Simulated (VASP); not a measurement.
The system is ScS.

```xyz
8
Lattice="3.6560 0.0206 -0.0242 -1.8102 3.2015 -0.0666 -0.0824 -0.3097 12.4646" Properties=species:S:1:pos:R:3 pbc="T T T"
Sc    1.9157    0.7860   10.7577
Sc    0.0657    2.0105    4.4969
Sc    0.0487    1.7570    1.5431
Sc    1.7040    0.8816    7.5803
S     0.0121    2.1188    9.3240
S     1.8986    0.9094    3.3614
S    -1.7568    2.8284   12.3845
S     1.7296    2.7130    5.9724
```

The cell was built by a generator and needn't be a form met in nature.

```yaml
Program: VASP 6.6.1
Task: relaxation of cell and atoms
Functional: PBE
Potentials_or_basis: VASP PAW PBE potentials, release 64 (Sc_sv, S)
Cutoff: 520 eV
k_mesh: 7 × 7 × 2
Occupations: gaussian, width 0.15 eV
Spin: no spin polarisation
```

At the start: pressure 4.3 GPa; volume 18.28 Å³/atom.

Problem. How do energy, volume and symmetry change on relaxing?

Solution. Over 21 steps the energy falls by 275.2 meV/atom and the volume is 17.92 Å³/atom (-2.0 %); space group P6_3/mmc (No. 194, to 0.05 Å).

Step by step:
```tsv
step	energy change (eV)	largest force (eV/Å)	pressure (GPa)	volume (Å³)
1	0.0000	3.4426	4.32	146.27
2	-1.3625	1.2615	-6.21	156.77
3	-1.3649	1.2161	-6.42	157.15
4	-1.9414	0.9377	0.51	143.15
5	-1.9458	0.9379	1.36	141.88
6	-2.0856	0.5607	0.75	142.31
7	-2.1081	0.5255	0.57	142.53
8	-2.1583	0.2601	-0.64	144.12
9	-2.1648	0.1920	-1.16	144.89
10	-2.1798	0.2120	0.65	142.24
11	-2.1805	0.2012	0.39	142.67
12	-2.1889	0.1298	0.22	142.81
13	-2.1916	0.1495	0.13	142.93
14	-2.1960	0.0854	-0.24	143.40
15	-2.1969	0.0610	-0.36	143.64
16	-2.1992	0.0752	0.19	142.74
17	-2.1992	0.0736	0.21	142.71
18	-2.2008	0.0390	0.17	142.82
19	-2.2007	0.0654	0.06	142.99
20	-2.2011	0.0453	0.12	142.90
21	-2.2014	0.0213	-0.20	143.40
```

Final structure:
```
Sc S
1.0
     3.64679    0.00083    0.00040
    -1.82353    3.16055   -0.00061
    -0.00108   -0.00580   12.43964
Sc S
4 4
Direct
  0.66873 0.30730 0.88133
  0.33346 0.63911 0.38128
  0.33389 0.63868 0.11356
  0.66640 0.30564 0.61367
  0.33423 0.63947 0.74743
  0.66737 0.30629 0.24733
  0.00130 0.97304 0.99749
  0.99975 0.97240 0.49747
```

Time and hardware: the PBE cell relaxation behind this (8 atoms in its input) took 19 min (wall time) on 4 MPI ranks of Intel Xeon Platinum 8175M (Skylake/Cascade Lake). Launch command: `mpirun -np 4 vasp_std > vasp.out`. The host was shared with other jobs.

A second look at the settings:

The output of the VASP run above holds a warning:

```
You have a (more or less) 'small supercell' and for smaller cells
it is recommended to use the reciprocal-space projection scheme!
The real-space optimization is not efficient for small cells and it
is also less accurate ...
Therefore, set LREAL=.FALSE. in the INCAR file.
```

LREAL = Auto evaluates the projectors on a real-space grid. That approximation is meant to save time in large cells, and LREAL = .FALSE. avoids its error.

So the calculation was run again with this line in the INCAR, and nothing else changed:

```
LREAL = .FALSE.
```

The warning no longer appears.

|  | first run | second run |
| --- | --- | --- |
| relaxed volume per atom (Å³) | 17.92 | 17.91 |
| relaxed length of the first cell vector (Å) | 3.647 | 3.647 |
| relaxed length of the third cell vector (Å) | 12.440 | 12.435 |

Here the values hardly move, which could only be known by checking.

Both runs used VASP 6.6.1, the later one in a build with local bug fixes. The second took 28 min on one core of an Intel Xeon 6975P-C, on a shared host.
